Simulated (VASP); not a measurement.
KEu3:

```xyz
4
Lattice="5.8850 0.0000 0.0000 0.0000 5.8850 0.0000 0.0000 0.0000 5.8850" Properties=species:S:1:pos:R:3 pbc="T T T"
K     0.0000    0.0000    0.0000
Eu    0.0000    2.9425    2.9425
Eu    2.9425    0.0000    2.9425
Eu    2.9425    2.9425    0.0000
```

Base run:

```yaml
Program: VASP 6.6.1
Functional: RPBE
Dispersion: D3(BJ)
Potentials_or_basis: VASP PAW PBE potentials, release 64 (K_sv, Eu)
Cutoff: 520 eV
k_mesh: 4 × 4 × 4
Occupations: fermi-dirac, width 0.15 eV
Spin: collinear spin, ferromagnetic start
Starting_moments: "[0.0, 7.0, 7.0, 7.0] μB"
```

Its results: pressure -6.7 GPa; net moment 22.20 μB per cell; site moments K +0.01; Eu +6.70 μB.

Task: The run is repeated on the same cell with these changes: dispersion from D3(BJ) to none. What comes out?

Result: Pressure 0.5 GPa; net moment 22.20 μB per cell; site moments K +0.01; Eu +6.70 μB.

Dispersion adds attraction, which lowers the pressure at fixed volume and, as a term added to the energy, leaves the levels alone.

Caveats: the highest band isn't always empty, so the run may have too few bands; the PAW data sets were made with another functional, which shifts forces and pressure a little; spin-orbit coupling is left out, which moves the levels of the heavy elements; semilocal functionals describe open f shells poorly, which spoils levels, moments and volumes; the cell stands under tension (at least some runs); the dispersion term is far too large for a dense solid, which distorts pressure and volume (at least some runs).

Wall time of the runs with 4 atoms in the input: RPBE+D3(BJ) single point, 22 min; RPBE single point, 23 min. They ran on one MPI rank of Intel Xeon Platinum 8259CL (Skylake/Cascade Lake). Launch command: `mpirun -np 1 vasp_std > vasp.out`. This isn't a like-for-like benchmark. The hosts were shared, so the times are rough.

A closer look at the VASP input:

There is a warning in the output of the VASP runs behind these results:

```
Your highest band is occupied at some k-points! Unless you are
performing a calculation for an insulator or semiconductor, without
unoccupied bands, you have included TOO FEW BANDS!! Please increase
the parameter NBANDS in file INCAR to ensure that the highest band
is unoccupied at all k-points. It is always recommended to include
a few unoccupied bands to accelerate the convergence of
molecular-dynamics runs (even for insulators or semiconductors),
since the presence of unoccupied bands improves wavefunction
prediction and helps to suppress 'band-crossings'.
```

With so few bands the highest one wasn't always empty. A run without an empty band can't tell whether further states should be occupied, and if they should, its results are off.

Each run in the table below was done again with the change shown and all else as before. The warning no longer appears.

| run | change | quantity | first run | second run |
| --- | --- | --- | --- | --- |
| KEu3, RPBE+D3(BJ), 4×4×4 mesh | NBANDS 42 → 59 | size of the cell's net moment (μB) | 22.20 | 22.82 |
| KEu3, RPBE, 4×4×4 mesh | NBANDS 42 → 59 | size of the cell's net moment (μB) | 22.20 | 22.82 |

As far as this setting goes, the second runs' values are the better ones. The other settings and the input cells are as before, and weren't tested. What the text above works out from the first values needs another look.

All runs used VASP 6.6.1, the later ones in a build with local bug fixes that don't change this comparison. The second runs took 5.3 min to 6.3 min each on one core of an Intel Xeon, on a shared host.
